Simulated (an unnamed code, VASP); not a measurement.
# ZrS2 in two plane-wave programs, part 2 of 3

One calculation is typed for both programs; each brings its own data sets and cutoff. How far apart do they land? The cell is taken from a series of runs on this material, whose earlier steps may have relaxed, scaled, displaced or heated it; both programs get it as it stands.

VASP 6.6.1 and the unnamed code.

So far: Starting point; VASP: zone-centre phonons, LDA.

## Step 2: VASP: zone-centre phonons, LDA (continued)

Level of this step: LDA; plane waves and PAW (Zr_sv, S) (VASP).

From OUTCAR (step 2):

```text
ion  position               nearest neighbor table
   1  0.000  0.000  0.000-   2 2.53   3 2.53   3 2.53   2 2.53   2 2.53   3 2.53
   2  0.667  0.333  0.742-   1 2.53   1 2.53   1 2.53
   3  0.333  0.667  0.258-   1 2.53   1 2.53   1 2.53

  LATTYP: Found a hexagonal cell.
 ALAT       =     3.5966048044
 C/A-ratio  =     1.5676188752

 Subroutine GETGRP returns: Found 12 space group operations
 (whereof 12 operations were pure point group operations)

The static configuration has the point symmetry D_3d.

 Found     28 irreducible k-points:

   k-points           NKPTS =     28   k-points in BZ     NKDIM =     28   number of bands    NBANDS=     18

   dimension x,y,z NGX =    24 NGY =   24 NGZ =   40
   dimension x,y,z NGXF=    48 NGYF=   48 NGZF=   80

   ENCUT  =  400.0 eV  29.40 Ry    5.42 a.u.   5.87  5.87  9.19*2*pi/ulx,y,z

   NELECT =      24.0000    total number of electrons

 k-points in reciprocal lattice and weights: Automatic mesh
   0.00000000  0.00000000  0.00000000       0.005
   0.14285714  0.00000000  0.00000000       0.031
   0.28571429  0.00000000  0.00000000       0.031
   0.42857143  0.00000000  0.00000000       0.031
   0.14285714  0.14285714  0.00000000       0.031
   0.28571429  0.14285714  0.00000000       0.061
   0.42857143  0.14285714  0.00000000       0.031
   0.28571429  0.28571429  0.00000000       0.031
   0.00000000  0.00000000  0.25000000       0.010
[...]
0.42857143  0.14285714  0.50000000       0.031
   0.28571429  0.28571429  0.50000000       0.031

 average (electrostatic) potential at core
       1 -78.0801       2 -85.6669       3 -85.6669

  Total       -0.0282982     -0.0282982     -0.0335443      0.0000000      0.0000000      0.0000000
  in kB       -0.7178272     -0.7178272     -0.8509033      0.0000000      0.0000000      0.0000000
  external PRESSURE =      -0.7621859 kB  Pullay stress =       0.0000000 kB

  energy-cutoff  :      400.00
  volume of cell :       63.16
      direct lattice vectors                 reciprocal lattice vectors
     3.596604804  0.000000000  0.000000000     0.278040000  0.160526469  0.000000000
    -1.798302402  3.114751128  0.000000000     0.000000000  0.321052938  0.000000000
     0.000000000  0.000000000  5.638105578     0.000000000  0.000000000  0.177364540

 POSITION                                       TOTAL-FORCE (eV/Angst)
 -----------------------------------------------------------------------------------
      0.00000      0.00000      0.00000         0.000000      0.000000      0.000000
      1.79830      1.03825      4.18580         0.000000      0.000000      0.017511
     -0.00000      2.07650      1.45230        -0.000000      0.000000     -0.017511
 -----------------------------------------------------------------------------------
    total drift:                                0.000000      0.000000      0.000000

 MACROSCOPIC STATIC DIELECTRIC TENSOR (including local field effects in DFT)
 ------------------------------------------------------
          15.339139     0.000000     0.000000
           0.000000    15.339139     0.000000
          -0.000000     0.000000     7.691862
 ------------------------------------------------------

 PIEZOELECTRIC TENSOR (including local field effects)  for field in x, y, z        (C/m^2)
          XX          YY          ZZ          XY          YZ          ZX
  --------------------------------------------------------------------------------
  x     0.00000     0.00000     0.00000     0.00000     0.00000     0.00000
  y     0.00000     0.00000     0.00000     0.00000     0.00000     0.00000
  z     0.00000     0.00000     0.00000     0.00000     0.00000     0.00000

 BORN EFFECTIVE CHARGES (including local field effects) (in |e|, cummulative output)
 ---------------------------------------------------------------------------------
 ion    1
    1     7.68014     0.00000     0.00000
    2     0.00000     7.68014     0.00000
    3     0.00000     0.00000     2.29595
 ion    2
    1    -3.84007     0.00000     0.00000
    2     0.00000    -3.84007     0.00000
    3     0.00000     0.00000    -1.14797
 ion    3
    1    -3.84007     0.00000     0.00000
    2     0.00000    -3.84007     0.00000
    3     0.00000     0.00000    -1.14797

 Eigenvectors and eigenvalues of the dynamical matrix
 ----------------------------------------------------

   1 f  =    9.784684 THz    61.478981 2PiTHz  326.381918 cm-1    40.466182 meV
             X         Y         Z           dx          dy          dz
      0.000000  0.000000  0.000000     0.000000    0.000000   -0.642654
      1.798302  1.038250  4.185801     0.000000    0.000000    0.541754
     -0.000000  2.076501  1.452304    -0.000000   -0.000000    0.541754

   2 f  =    9.635704 THz    60.542914 2PiTHz  321.412491 cm-1    39.850052 meV
             X         Y         Z           dx          dy          dz
      0.000000  0.000000  0.000000     0.000000    0.000000   -0.000000
      1.798302  1.038250  4.185801     0.000000    0.000000    0.707107
     -0.000000  2.076501  1.452304    -0.000000   -0.000000   -0.707107

   3 f  =    7.643669 THz    48.026589 2PiTHz  254.965352 cm-1    31.611661 meV
             X         Y         Z           dx          dy          dz
      0.000000  0.000000  0.000000    -0.000000    0.000000   -0.000000
      1.798302  1.038250  4.185801    -0.707107    0.000003    0.000000
     -0.000000  2.076501  1.452304     0.707107   -0.000003   -0.000000

   4 f  =    7.643669 THz    48.026589 2PiTHz  254.965352 cm-1    31.611661 meV
             X         Y         Z           dx          dy          dz
      0.000000  0.000000  0.000000     0.000000    0.000000   -0.000000
      1.798302  1.038250  4.185801    -0.000003   -0.707107    0.000000
     -0.000000  2.076501  1.452304     0.000003    0.707107    0.000000

   5 f  =    4.784458 THz    30.061638 2PiTHz  159.592352 cm-1    19.786921 meV
             X         Y         Z           dx          dy          dz
      0.000000  0.000000  0.000000     0.649116    0.000003    0.000000
      1.798302  1.038250  4.185801    -0.537888   -0.000002   -0.000000
     -0.000000  2.076501  1.452304    -0.537888   -0.000002    0.000000

   6 f  =    4.784458 THz    30.061638 2PiTHz  159.592352 cm-1    19.786921 meV
             X         Y         Z           dx          dy          dz
      0.000000  0.000000  0.000000    -0.000003    0.649116   -0.000000
      1.798302  1.038250  4.185801     0.000002   -0.537888   -0.000000
     -0.000000  2.076501  1.452304     0.000002   -0.537888   -0.000000

   7 f/i=    0.001966 THz     0.012352 2PiTHz    0.065574 cm-1     0.008130 meV
             X         Y         Z           dx          dy          dz
      0.000000  0.000000  0.000000    -0.000000    0.000000    0.766156
      1.798302  1.038250  4.185801    -0.000000    0.000000    0.454425
     -0.000000  2.076501  1.452304    -0.000000    0.000000    0.454425

   8 f/i=    0.041461 THz     0.260508 2PiTHz    1.382992 cm-1     0.171469 meV
             X         Y         Z           dx          dy          dz
      0.000000  0.000000  0.000000    -0.017867   -0.760479    0.000000
      1.798302  1.038250  4.185801    -0.010781   -0.458868    0.000000
     -0.000000  2.076501  1.452304    -0.010781   -0.458868    0.000000

   9 f/i=    0.041461 THz     0.260508 2PiTHz    1.382992 cm-1     0.171469 meV
             X         Y         Z           dx          dy          dz
      0.000000  0.000000  0.000000    -0.760479    0.017867   -0.000000
      1.798302  1.038250  4.185801    -0.458868    0.010781   -0.000000
     -0.000000  2.076501  1.452304    -0.458868    0.010781   -0.000000

 MACROSCOPIC STATIC DIELECTRIC TENSOR IONIC CONTRIBUTION
 ------------------------------------------------------
          47.483769     0.000000    -0.000000
           0.000000    47.483769     0.000000
          -0.000000     0.000000     1.023536
 ------------------------------------------------------

 ELASTIC MODULI CONTR FROM IONIC RELAXATION (kBar)
 Direction    XX          YY          ZZ          XY          YZ          ZX
 --------------------------------------------------------------------------------
 XX        -538.7711   -327.8035   -656.4699     -0.0000    294.1337      0.0000
 YY        -327.8035   -538.7711   -656.4699      0.0000   -294.1337     -0.0000
 ZZ        -656.4699   -656.4699   -994.6119     -0.0000     -0.0000      0.0000
 XY          -0.0000      0.0000     -0.0000   -105.4838      0.0000    263.1205
 YZ         294.1337   -294.1337     -0.0000      0.0000   -820.1696     -0.0000
 ZX           0.0000     -0.0000      0.0000    263.1205     -0.0000   -656.3319
 --------------------------------------------------------------------------------

 PIEZOELECTRIC TENSOR IONIC CONTR  for field in x, y, z        (C/m^2)
          XX          YY          ZZ          XY          YZ          ZX
  --------------------------------------------------------------------------------
  x     0.00000    -0.00000    -0.00000    -0.00000    -0.00000     0.00000
  y    -0.00000    -0.00000    -0.00000     0.00000     0.00000    -0.00000
  z    -0.00000    -0.00000    -0.00000     0.00000     0.00000    -0.00000
```

Energies printed during the response cycles are not total energies of the cell. The dielectric response converges more slowly with the mesh than energies do, so tensor and charges may still move on a finer one.

Run times and hardware (LDA, ZrS2, 3 atoms, k-mesh 7×7×4), on shared hosts:

| program | run | cutoff | hardware | wall time |
| --- | --- | --- | --- | --- |
| VASP | DFPT phonons and dielectric response | 400 eV | 2 MPI ranks of Intel Xeon 6975P-C (Granite Rapids) | not given |
| unnamed code | DFPT phonons | 420 eV | 4 threads of Arm Neoverse V1 | 53 s |

## Correction: too coarse a k mesh for the dielectric tensor

The dielectric tensor of VASP's phonon run of ZrS2 at LDA with ENCUT = 400 comes from a 7×7×4 mesh. It converges far more slowly with the k mesh than the energy does, because the transitions with the least energy weigh most and often lie in a small part of the zone. VASP doesn't warn of that, so only denser meshes can show it.

The rerun has a denser mesh (without the modes, to save time). Changes to INCAR:

```diff
-KPAR = 2
+KPAR = 8
-IBRION = 8
```

KPOINTS:

```
Automatic mesh
0
Gamma
21 21 12
0 0 0
```

KPAR shares the k points among the ranks. The runs of the test:

| run | k mesh | ε∞ xx | Born charge xx of the first Zr (e) | Born charge zz of the first Zr (e) | Born charge xx of the first S (e) |
| --- | --- | --- | --- | --- | --- |
| first run | 7×7×4 | 15.339 | 7.680 | 2.296 | -3.840 |
| the same again | 7×7×4 | 15.339 | 7.680 | 2.296 | -3.840 |
| test | 11×11×6 | 13.544 | 7.127 | 2.248 | -3.564 |
| test | 14×14×8 | 13.296 | 7.074 | 2.246 | -3.537 |
| rerun | 21×21×12 | 13.222 | 7.062 | 2.245 | -3.531 |

The last step of the series changes these results by at most 0.074 in ε∞ and 0.013 e, which is about how well the rerun is converged in this setting. The first run was on 2 MPI ranks of Intel Xeon 6975P-C (Granite Rapids), shared host. The new runs used another build of VASP 6.6.1, on 8 MPI ranks of AMD EPYC (Zen 3) in a virtual machine, shared host.

ε∞ xx goes from 15.339 to 13.222 (-13.8 %), the Born charge xx of the first Zr goes from 7.680 to 7.062 e (-8.0 %) and the Born charge zz of the first Zr goes from 2.296 to 2.245 e (-2.2 %). The new values replace the first ones. Whatever else rests on the first run is still printed as it gave it, and may be off too.

(Part 2 of 3 ends here.)

[Lines on the potential files, build, host, timing and source positions are cut from VASP's logs without a mark.]

[Logs are printed without paths, hosts, clocks, repeated set-up lines and the standing remarks that a program may print on its own settings, such as how far it seeks lower states.]

[Hosts, paths, dates, database ids (printed as entryN), source tags and the programs' standing remarks are cut or masked in the printed files.]
